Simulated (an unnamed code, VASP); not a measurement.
# HfO2: VASP beside the unnamed code, part 2 of 2

Wanted: the spread between two codes on one cell, functional and k mesh. The cell is taken from a series of runs on this material, whose earlier steps may have relaxed, scaled, displaced or heated it; both programs get it as it stands.

VASP 6.6.1 and the unnamed code.

So far: Set-up; VASP: zone-centre phonons, PBE, pair 1.

## (3) the unnamed code: zone-centre phonons, PBE, pair 1

Level of this step: the unnamed code beside VASP: Kohn-Sham DFT, plane waves, PBE (unnamed code).

The unnamed code runs on its PAW soft_1 files.

The same cell, functional and mesh now go to the unnamed code, which takes its cutoff from its data sets.

input.yaml

```yaml
crystal:
  lattice:
    - [3.2116894412, 0.0, 0.0]
    - [-1.6058447206, 2.7814046451, 0.0]
    - [0.0, 0.0, 28.7]
  atoms:
    - { symbol: Hf, position: [0.3333333333, 0.6666666667, 0.3484320557] }
    - { symbol: O, position: [0.6666666667, 0.3333333333, 0.3886225855] }
    - { symbol: O, position: [0.6666666667, 0.3333333333, 0.3082415259] }
  periodic: [true, true, false]
kpoints:
  mp_grid: { grid: [12, 12, 1] }
hamiltonian:
  xc: pbe
  pseudopotentials: { kind: paw, paw: { folder: soft_1 } }
scf:
  occupations: { method: fixed }
output:
  eigenvalues: true
phonons:
  method: dfpt
```

Run with:

```console
$ dft run input.yaml --threads 4 --pin off --max-ram 16384MiB --backend cpu --events-out ev --progress --plain --runs-dir out
```

Numbers of over 12 decimals in the logs are rounded to 6 here.

Output:

```text
Warning: crystal.symmetry: narrowed to the stabiliser of the run's FFT grids — unitary ops 12 → 6. A phonons.method: dfpt run fills in the rows of the dynamical matrix that it does not solve by its symmetry operations, which is exact only for operations that map its FFT grids onto themselves: filled in by any other, the frequencies could depend on the order in which like atoms are typed, or, by more than the grids' own error, on where the crystal sits among the grids' points. Excluded: 6 operations. The run can therefore solve more perturbations, solve them on more k-points, or both, and cost more. [rest of the remark cut]
Engine: dft, aarch64-unknown-linux-gnu
Pseudopotentials: kind: paw
Pseudopotential: Hf, paw, valence charge 26, recommended cutoff 420 eV (normal), soft_1/Hf.paw
Pseudopotential: O, paw, valence charge 6, recommended cutoff 420 eV (normal), soft_1/O.paw
Functional definition: PBE
  parameter kappa = 0.804
  parameter beta = 0.066725
  exchange = pbe_x(kappa = kappa, mu = beta*pi^2/3)
  correlation = pbe_c(beta = beta)
Crystal: 3 atoms, lattice volume = 256.377 Å³
Basis set: ecut = 420 eV, 5099 PW (Γ), exchange–correlation on 48×48×384 points (8 copies of the dense FFT grid, shifted against one another)
Bands: 23, of which v1, the nominal top of the filled ones, is band 19 counted from 1 (18 counted from 0)
Symmetry: 12 space group operations
k-points: 43 of 144 (irreducible under 2 space group operations, time reversal used)
Non-local potential: Hf, projectors of the file, l = 0: 3, l = 1: 2, l = 2: 2, l = 3: 3
Non-local potential: O, projectors of the file, l = 0: 2, l = 1: 2, l = 2: 1
PAW form: soft (Blöchl's): semilocal exchange-correlation on the pseudo side does not see the compensation charge
PAW one-centre angular grid: Hf, 590 points (default); XC on 64 Gauss nodes
PAW one-centre angular grid: O, 110 points (default); XC on 64 Gauss nodes
Initial density: superposition of atomic densities (neutral atoms: chi_scale 0, normalization atom)
Initial wavefunctions: pseudopotential atomic-orbital guess
Functional: x = pbe(κ = 0.804, μ = 0.219515), c = pbe(β = 0.066725)
SCF iter   1: F=—  HF=-16864.405024 eV  |F-HF|=—  |Δ(HF+E_count)|=         —  Δρ=7.43e-2  dr2=1.69e1  ethr=3.10e-3  ⟨swp⟩=6.7  Hψ=5066  notcnv=0  defer=78
preconditioner: auto → Resta (q_TF=auto, 1.985 Å⁻¹)  ε∞=1.6  [insulator: Δε(μ)=5.400 eV  Ē_g=17.500 eV  n_scr=18 (ndim 8)  ℏωp=13.9 eV  f_vac=0.807  ε∞_Penn≈1.6  vacuum switching on, ρ_ref=2.2e-2 e/Å³]
SCF iter   2: F=—  HF=-16861.614786 eV  |F-HF|=—  |Δ(HF+E_count)|=    2.79e0  Δρ=6.11e-2  dr2=7.36e0  ethr=3.10e-3  ⟨swp⟩=5.2  Hψ=3685  notcnv=0  defer=72
SCF iter   3: F=—  HF=-16860.172493 eV  |F-HF|=—  |Δ(HF+E_count)|=    1.44e0  Δρ=1.24e-2  dr2=3.79e-1  ethr=3.10e-3  ⟨swp⟩=4.3  Hψ=2816  notcnv=0  defer=79
SCF iter   4: F=—  HF=-16860.147368 eV  |F-HF|=—  |Δ(HF+E_count)|=   2.51e-2  Δρ=6.28e-3  dr2=1.54e-1  ethr=9.98e-4  ⟨swp⟩=4.2  Hψ=2826  notcnv=0  defer=85
SCF iter   5: F=—  HF=-16860.107375 eV  |F-HF|=—  |Δ(HF+E_count)|=   4.00e-2  Δρ=2.81e-3  dr2=3.57e-2  ethr=4.04e-4  ⟨swp⟩=3.2  Hψ=2119  notcnv=0  defer=86
SCF iter   6: F=—  HF=-16860.098588 eV  |F-HF|=—  |Δ(HF+E_count)|=   8.79e-3  Δρ=6.26e-4  dr2=1.67e-3  ethr=9.39e-5  ⟨swp⟩=3.3  Hψ=1860  notcnv=0  defer=86
SCF iter   7: F=—  HF=-16860.098404 eV  |F-HF|=—  |Δ(HF+E_count)|=   1.84e-4  Δρ=1.85e-4  dr2=4.84e-5  ethr=4.38e-6  ⟨swp⟩=3.7  Hψ=2488  notcnv=0  defer=86
SCF iter   8: F=—  HF=-16860.098507 eV  |F-HF|=—  |Δ(HF+E_count)|=   1.03e-4  Δρ=2.89e-4  dr2=3.82e-4  ethr=1.27e-7  ⟨swp⟩=3.7  Hψ=2789  notcnv=0  defer=86
SCF iter   9: F=—  HF=-16860.098413 eV  |F-HF|=—  |Δ(HF+E_count)|=   9.41e-5  Δρ=5.11e-5  dr2=9.73e-6  ethr=1.27e-7  ⟨swp⟩=2.9  Hψ=2126  notcnv=0  defer=84
SCF iter  10: F=—  HF=-16860.098408 eV  |F-HF|=—  |Δ(HF+E_count)|=   4.31e-6  Δρ=7.41e-6  dr2=1.40e-7  ethr=2.56e-8  ⟨swp⟩=3.7  Hψ=2246  notcnv=0  defer=82
SCF iter  11: F=—  HF=-16860.098405 eV  |F-HF|=—  |Δ(HF+E_count)|=   3.63e-6  Δρ=9.32e-7  dr2=1.70e-9  ethr=3.67e-10  ⟨swp⟩=3.9  Hψ=2654  notcnv=0  defer=80
SCF iter  12: F=—  HF=-16860.098405 eV  |F-HF|=—  |Δ(HF+E_count)|=  8.00e-11  Δρ=2.62e-7  dr2=1.40e-10  ethr=4.46e-12  ⟨swp⟩=3.8  Hψ=2572  notcnv=0  defer=79
SCF iter  13: F=-16860.098405 eV  HF=-16860.098405 eV  |F-HF|=2.91e-11  |Δ(HF+E_count)|=  5.09e-11  Δρ=3.38e-8  dr2=1.84e-12  ethr=1.00e-12  ⟨swp⟩=18.7  Hψ=9998  notcnv=0
SCF 1 converged in 13 iterations: F = -16860.098405 eV  dr2 = 1.84e-12
  greatest PAW one-centre occupation: 0.999 electrons in one spin orbital (limit 2), on the Hf atom at site 0 (counted from 0), in its partial waves of l = 0
DFPT response loops at Γ: preconditioner auto → none (the input reference at scf.mixing.eps_inf says where Resta's filter doesn't serve); β = 0.50; Broyden in place of MSR1
SCF converged after 13 iterations
Free energy (F): -16860.098405 eV
Harris-Foulkes:  -16860.098405 eV  (|F-HF|=2.91e-11)
Internal energy: -16860.098405 eV  (E = F + TS)
E sigma→0 (E₀):  -16860.098405 eV
Fermi energy:    -7.858922 eV
--- Per-component energies (eV) ---
  E_band       = -859.881595
  E_kinetic    = 736.863425
  E_local      = -98786.472464  (includes V_loc(G=0)·N_el)
  E_nonlocal   = 166.464600
  E_hartree    = 48801.725792
  E_xc         = -407.747544
  E_vxc        = -434.834295  (∫ρ·V_xc dr)
  E_paw        = -8022.527448  (= ΣΔE_a)
  E_vpaw       = -145.356040  (= ΣTr[D̂ρ^β])
  E_aug_tail   = 0.001640  (compensation charges beyond the density's cutoff)
  E_ewald      = 40651.593594
  E_smearing   = -0.000000  (= −TS)
  E_closure    = -0.000000  (closes the sum)
  Σ components = -16860.098405   (vs F -16860.098405, Δ=0.00e0)
--- Band table (eV; the first three rows and the last of 43) ---
  k-point 0: bands = [... 15 lower, -11.1193, -9.7411, -9.7411, -8.0219, -4.6881, -3.1035, -2.1189, -2.1189]
  k-point 1: bands = [... 15 lower, -11.0276, -9.8221, -9.8218, -7.9782, -4.4679, -3.3221, -2.0944, -2.0138]
  k-point 2: bands = [... 15 lower, -10.7758, -10.0319, -10.0235, -7.9055, -4.6604, -2.8356, -2.3168, -2.0085]
  k-point 42: bands = [... 15 lower, -10.9523, -10.1154, -9.7198, -7.9424, -6.0243, -2.7960, -1.6243, -0.6346]
--- Phonons (Γ-DFPT): 6 representative perturbations + reference, on 43 of 144 k-points (Σ response iterations 27) ---
  ASR residual: 7.442e-5 → 0.000e0 eV/Å²; symmetrization residual: 6.263e-6 eV/Å²
  The last average, over the group as it would stand without the narrowing to the FFT grids, took up to 1.001e-6 eV/Å² of the zone centre's force constants
  ASR residual per site (eV/Å²): 1.70e-5 6.17e-6 7.44e-5
  Γ frequencies (cm⁻¹): -257.52 -257.52 0.00 0.00 0.00 317.76 317.76 500.00 677.23
  non-analytic LO–TO correction: not included (Born effective charges unavailable; polar crystals: no LO–TO splitting at Γ)
```

It took 49 s on 4 threads of Arm Neoverse V2, shared host; peak memory 1.2 GiB.

The column dr2 measures how far the density is from self-consistency, as an energy; F and HF (Harris–Foulkes) agree once it is small.

## (4) Comparison

Known differences besides the potentials themselves: fixed occupations in the unnamed code, narrow Gaussian smearing in VASP; the unnamed code cuts the interaction across the vacuum, VASP repeats the sheet with a dipole correction (LDIPOL); the data sets hold 38 valence electrons in the unnamed code (on its PAW soft_1 files) and 22 in VASP; the cutoff is 420 eV in the unnamed code and 600 eV in VASP. Total energies have different zeros and are not compared.

Compared:

| quantity | unnamed code | VASP | difference |
| --- | --- | --- | --- |
| frequency 8 of the sorted lists (cm⁻¹) | 500.0 | 452.8 | +47.2 |

That frequency is where the two lists differ most. Here are all the zone-centre modes by rising frequency (cm⁻¹; imaginary ones negative). Three are rigid translations and should lie at zero:

| program | modes |
| --- | --- |
| unnamed code | -257.5, -257.5, 0.0, 0.0, 0.0, 317.8, 317.8, 500.0, 677.2 |
| VASP | -264.2, -264.2, -44.6, -0.1, -0.1, 310.8, 310.8, 452.8, 675.5 |

Not compared: the zone-centre modes one by one (VASP has an acoustic mode far from zero). Where the cell holds vacuum, a pressure given here is an average over it and none of the material.

## (5) VASP: zone-centre phonons, PBE, pair 2

Second derivatives magnify differences that forces hide, and they need a tight electronic threshold.

INCAR

```
SYSTEM = HfO2
PREC = Accurate
ENCUT = 600
EDIFF = 1E-08
NELM = 120
ISMEAR = 0
SIGMA = 0.01
LREAL = .FALSE.
ALGO = Normal
GGA = PE
NBANDS = 17
LASPH = .TRUE.
LORBIT = 11
LWAVE = .FALSE.
LCHARG = .FALSE.
ISIF = 2
LDIPOL = .TRUE.
IDIPOL = 3
DIPOL = 0.5 0.5 0.348
LVHAR = .TRUE.
IBRION = 8
GGA_COMPAT = .FALSE.
EFERMI = MIDGAP
NELMDL = -8
KPAR = 2
```

POSCAR

```
HfO2
1.0
    3.2428708921      0.0000000000      0.0000000000
   -1.6214354460      2.8084085737      0.0000000000
    0.0000000000      0.0000000000     28.7000000000
Hf O
1 2
Direct
    0.3333333333      0.6666666667      0.3484320557
    0.6666666666      0.3333333334      0.3885196271
    0.6666666666      0.3333333334      0.3083444843
```

KPOINTS

```
Automatic mesh
0
Gamma
12 12 1
0 0 0
```

PAW data sets: Hf_pv and O (PBE family, release 64).

Run with:

```console
$ mpirun -np 2 vasp_std
```

Output:

```text
[... set-up lines as in an earlier step ...]
 entering main loop
       N       E                     dE             d eps       ncg     rms          rms(c)
DAV:   1     0.151284219690E+03    0.15128E+03   -0.10574E+04   806   0.106E+03
DAV:   2    -0.988067383519E+01   -0.16116E+03   -0.15568E+03   915   0.214E+02
DAV:   3    -0.335065942327E+02   -0.23626E+02   -0.23545E+02   762   0.853E+01
DAV:   4    -0.339757123109E+02   -0.46912E+00   -0.46773E+00  1028   0.133E+01
[...]
DAV:  28    -0.279215731955E+02   -0.22641E-07    0.34824E-10   586   0.535E-05    0.409E-05
DAV:  29    -0.279215732118E+02   -0.16269E-07    0.45497E-10   475   0.405E-05    0.327E-05
DAV:  30    -0.279215732176E+02   -0.58462E-08    0.50151E-10   458   0.228E-05
   1 F= -.27921573E+02 E0= -.27921573E+02  d E =0.000000E+00
 Linear response reoptimize wavefunctions to high precision
DAV:   1    -0.279215732238E+02   -0.61571E-08    0.50765E-10   602   0.224E-05
DAV:   2    -0.279215732240E+02   -0.14734E-09    0.51466E-10   418   0.325E-06
[...]
RMM:  12    -0.360952610075E+00   -0.14136E-06   -0.80816E-08  5005   0.413E-05    0.227E-05
RMM:  13    -0.360952712838E+00   -0.10276E-06    0.47664E-08  4807   0.148E-05    0.243E-05
RMM:  14    -0.360952703625E+00    0.92126E-08   -0.10001E-08  4607   0.752E-06    0.663E-06
 first order change of Fermi-energy  -0.77918E-04
 force on displaced ion       2 direction 1 :   0.219   0.004   0.002
 Linear response progress:
  Degree of freedom:   4/  4
       N       E                     dE             d eps       ncg     rms          rms(c)
RMM:   1    -0.410847728690E+00   -0.41085E+00    0.22191E-01  1541   0.391E+00
RMM:   2    -0.387731888855E+00    0.23116E-01   -0.11967E-02  1044   0.735E-01    0.593E-01
RMM:   3    -0.388196128321E+00   -0.46424E-03   -0.65599E-03   968   0.437E-01    0.400E-01
RMM:   4    -0.388125545648E+00    0.70583E-04   -0.26989E-03   976   0.286E-01    0.250E-01
[...]
RMM:  22    -0.388711741787E+00   -0.30143E-07    0.12362E-08   981   0.754E-06    0.497E-07
RMM:  23    -0.388711770658E+00   -0.28871E-07    0.94040E-09   977   0.584E-06    0.222E-07
RMM:  24    -0.388711777141E+00   -0.64834E-08   -0.12347E-09   833   0.342E-06    0.946E-08
 first order change of Fermi-energy  -0.20954E+01
 force on displaced ion       2 direction 3 :   0.000  -0.000 -17.685
 Linear response finished
```

From OUTCAR (step 5):

```text
  Total       -5.3194882     -5.3194882     -0.3943774     -0.0000000      0.0000000      0.0000000
  in kB      -32.6068306    -32.6068306     -2.4174126     -0.0000000      0.0000000      0.0000000
  external PRESSURE =     -22.5436913 kB  Pullay stress =       0.0000000 kB

 POSITION                                       TOTAL-FORCE (eV/Angst)
 -----------------------------------------------------------------------------------
     -0.00000      1.87227     10.00000        -0.000000     -0.000000     -0.000000
      1.62144      0.93614     11.15051        -0.000000      0.000000     -0.135941
      1.62144      0.93614      8.84949         0.000000      0.000000      0.135941
 -----------------------------------------------------------------------------------
    total drift:                                0.000000     -0.000000     -0.000049

[... 1 part as in an earlier step ...]

[... 1 further part left out ...]
```

## (6) the unnamed code: zone-centre phonons, PBE, pair 2

The same cell, functional and mesh now go to the unnamed code, which takes its cutoff from its data sets.

The cell is taken from a series of runs on this material, whose earlier steps may have relaxed, scaled, displaced or heated it; both programs get it as it stands.

input.yaml, the sections that differ from step 3:

```yaml
crystal:
  lattice:
    - [3.2428708921, 0.0, 0.0]
    - [-1.621435446, 2.8084085737, 0.0]
    - [0.0, 0.0, 28.7]
  atoms:
    - { symbol: Hf, position: [0.3333333333, 0.6666666667, 0.3484320557] }
    - { symbol: O, position: [0.6666666667, 0.3333333333, 0.3885196271] }
    - { symbol: O, position: [0.6666666667, 0.3333333333, 0.3083444843] }
  periodic: [true, true, false]
# kpoints, hamiltonian, scf, output, phonons: as in step 3
```

Run with:

```console
$ dft run input.yaml --threads 4 --pin off --max-ram 16384MiB --backend cpu --events-out ev --progress --plain --runs-dir out
```

Output:

```text
[...]
Crystal: 3 atoms, lattice volume = 261.380 Å³
Basis set: ecut = 420 eV, 5195 PW (Γ), exchange–correlation on 48×48×384 points (8 copies of the dense FFT grid, shifted against one another)
Bands: 23, of which v1, the nominal top of the filled ones, is band 19 counted from 1 (18 counted from 0)
Symmetry: 12 space group operations
[...]
k-point 2: bands = [... 15 lower, -10.7398, -9.9731, -9.9560, -7.8084, -4.6383, -2.9855, -2.4188, -2.0595]
  k-point 42: bands = [... 15 lower, -10.8824, -10.0917, -9.6611, -7.8400, -5.9998, -2.9226, -1.7868, -0.7818]
[...]
ASR residual: 2.040e-4 → 0.000e0 eV/Å²; symmetrization residual: 2.224e-5 eV/Å²
[...]
ASR residual per site (eV/Å²): 8.82e-5 1.19e-4 2.04e-4
  Γ frequencies (cm⁻¹): -277.12 -277.12 0.00 0.00 0.00 301.82 301.82 487.53 675.25
[...]
[key lines of the parts left out:]
SCF converged after 13 iterations
Free energy (F): -16860.016983 eV
Fermi energy:    -7.763495 eV
```

The job ended after 43 s (4 threads of Arm Neoverse V2, shared host; peak memory 1.2 GiB).

## (7) Comparison

What differs besides the data sets and the points named for the pairs above, as far as they apply: the data sets hold 38 valence electrons in the unnamed code (on its PAW soft_1 files) and 22 in VASP. Total energies have different zeros and are not compared.

The two programs side by side:

| quantity | unnamed code | VASP | difference |
| --- | --- | --- | --- |
| frequency 8 of the sorted lists (cm⁻¹) | 487.5 | 439.5 | +48.0 |

That frequency is where the two lists differ most. Here are all the zone-centre modes by rising frequency (cm⁻¹; imaginary ones negative). Three are rigid translations and should lie at zero:

| program | modes |
| --- | --- |
| unnamed code | -277.1, -277.1, 0.0, 0.0, 0.0, 301.8, 301.8, 487.5, 675.2 |
| VASP | -284.3, -284.3, -45.4, -0.1, -0.1, 294.2, 294.2, 439.5, 673.4 |

Not compared: the zone-centre modes one by one (VASP has an acoustic mode far from zero). Where the cell holds vacuum, a pressure given here is an average over it and none of the material.

## (8) Results

| Property | Result |
| --- | --- |
| difference in frequency 8 of the sorted lists (zone-centre phonons, PBE, pair 1) | 47 cm⁻¹ |
| difference in frequency 8 of the sorted lists (zone-centre phonons, PBE, pair 2) | 48 cm⁻¹ |

What this shows: The difference in frequency 8 of the sorted lists is 47 cm⁻¹ (zone-centre phonons, PBE, pair 1). The data sets hold unlike numbers of valence electrons (38 in the unnamed code and 22 in VASP), so part of the differences may come from the potentials. What causes the difference of the zone-centre phonons, PBE, pair 1 pair stays open here. What causes the difference of the zone-centre phonons, PBE, pair 2 pair stays open here. 1 further pair of this series is not shown here. How closely two codes agree says nothing of how well the functional describes the real material.

## Going back: the dipole correction in a response run

The input of VASP's phonon run in step 5 combines linear response (IBRION = 8) with the dipole correction (LDIPOL). VASP doesn't warn of that, but in this version the combination can spoil the modes that move atoms along the normal. The modes show it: a free slab can be moved in any direction at no cost, so three of them must be zero, yet only two lie within 10 cm⁻¹ of zero.

The rerun leaves the dipole correction out. Changes to INCAR:

```diff
-LDIPOL = .TRUE.
-IDIPOL = 3
-DIPOL = 0.5 0.5 0.348
-LVHAR = .TRUE.
-KPAR = 2
+KPAR = 4
```

KPAR shares the k points among the ranks. The runs side by side:

| run | LDIPOL |
| --- | --- |
| first run | on |
| rerun | off |
| finite displacements | on |

The modes in cm⁻¹, with imaginary ones negative and each column sorted, so that a row need not be the same vibration throughout:

| no. | first run | rerun | finite displacements | unnamed code, unchanged |
| --- | --- | --- | --- | --- |
| 1 | -284.3 | -284.3 | -284.4 | -277.1 |
| 2 | -284.3 | -284.3 | -284.4 | -277.1 |
| 3 | -45.4 | -0.1 | -0.1 | 0.0 |
| 4 | -0.1 | -0.1 | -0.1 | 0.0 |
| 5 | -0.1 | -0.1 | 0.0 | 0.0 |
| 6 | 294.2 | 294.2 | 294.5 | 301.8 |
| 7 | 294.2 | 294.2 | 294.5 | 301.8 |
| 8 | 439.5 | 478.8 | 484.6 | 487.5 |
| 9 | 673.4 | 672.8 | 673.1 | 675.2 |

Finite displacements (IBRION = 6) are an independent check, and do work with the dipole correction. Row by row, the rerun and that check differ by at most 5.9 cm⁻¹. Differences are taken before rounding. The first run was on 2 MPI ranks of Intel Xeon 6975P-C (Granite Rapids), shared host. The new runs used another build of VASP 6.6.1, on 4 MPI ranks of AMD EPYC (Zen 5) in a virtual machine, shared host.

Other runs of this study shared this setting, and were rerun too (modes are numbered from the lowest):

| run | quantity | first | rerun |
| --- | --- | --- | --- |
| PBE phonon run, first cell vector 3.212 Å | mode 3 (cm⁻¹) | -44.6 | -0.1 |
|  | mode 8 (cm⁻¹) | 452.8 | 491.5 |

Row by row, the first run and the rerun differ most at no. 3 (-45.4 against -0.1 cm⁻¹) and no. 8 (439.5 against 478.8 cm⁻¹). Row by row, the rerun and the unnamed code differ most at no. 6 (294.2 against 301.8 cm⁻¹), no. 7 (294.2 against 301.8 cm⁻¹) and no. 8 (478.8 against 487.5 cm⁻¹). These values supersede the first ones. Other numbers and conclusions above still rest on the first settings, and may be off too.

[Lines on the potential files, build, host, timing and source positions are cut from VASP's logs without a mark.]

[Logs are printed without paths, hosts, clocks, repeated set-up lines and the standing remarks that a program may print on its own settings, such as how far it seeks lower states.]

[Hosts, paths, dates, database ids (printed as entryN), source tags and the programs' standing remarks are cut or masked in the printed files.]

[VASP runs that did not converge can be left out without a line of their own.]
